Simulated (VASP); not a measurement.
Runs of VASP 6.6.1 on PdRuS3. The structure is that of space group Pm-3m (No. 221), or close to it. The cells are those of the table. 

```tsv
task	spin	cell	k mesh	cutoff (eV)	gap on the mesh (eV)	pressure (GPa)	relaxed volume (Å³/atom)
single point	off	a = 4.590 Å, 5 atoms	8 × 8 × 8	520	none	(a)	-
single point	collinear, ferromagnetic start	a = 4.408 Å, 5 atoms	4 × 4 × 4	500	none	14.7	-
relaxation of cell and atoms	off	relaxed from a = 4.408 Å, 5 atoms	4 × 4 × 4	500	-	-0.1	19.26
relaxation of cell and atoms	off	relaxed from a = 4.581 Å, 5 atoms	8 × 8 × 8	600	-	0.0	19.31
```

Alike in all rows: level PBE; potentials or basis VASP PAW PBE potentials, release 64 (Ru_pv, Pd, S); smearing gaussian 0.1 eV.

Fill in the values left out.

(a) -0.2.

Caveats: the highest band isn't always empty, so the run may have too few bands (at least some runs); the cell stands under pressure (at least some runs).

A k mesh can miss the band edges, and the runs leave out spin-orbit coupling on Pd, Ru.

A gap of «none» marks levels without a gap at the run's occupations.

Wall-clock times with 5 atoms in the input: PBE single point (2 runs), 35 to 52 s each; PBE cell relaxation (2 runs), 64 s to 2.3 min each. They ran on one MPI rank of Intel Xeon 8481C. Launch command: `mpirun -np 1 vasp_std > vasp.out`. This isn't a like-for-like benchmark. The hosts were shared with other jobs.

Refining the calculation:

There is a warning in the output of one of the VASP runs behind these results (PdRuS3, PBE, 4×4×4 mesh):

```
Your highest band is occupied at some k-points! Unless you are
performing a calculation for an insulator or semiconductor, without
unoccupied bands, you have included TOO FEW BANDS!! Please increase
the parameter NBANDS in file INCAR to ensure that the highest band
is unoccupied at all k-points. It is always recommended to include
a few unoccupied bands to accelerate the convergence of
molecular-dynamics runs (even for insulators or semiconductors),
since the presence of unoccupied bands improves wavefunction
prediction and helps to suppress 'band-crossings'.
```

With 25 bands the highest one wasn't always empty. A run without an empty band can't tell whether further states should be occupied, and if they should, its results are off.

The run was repeated with this line in the INCAR, all else as before:

```
NBANDS = 35
```

The warning no longer appears.

|  | first run | second run |
| --- | --- | --- |
| relaxed volume per atom (Å³) | 19.26 | 19.26 |

Here the values hardly move, which could only be known by checking.

Both runs used VASP 6.6.1, the later one in a build with local bug fixes. The second took 107 s on one core of an Intel Xeon Platinum 8259CL, on a shared host.
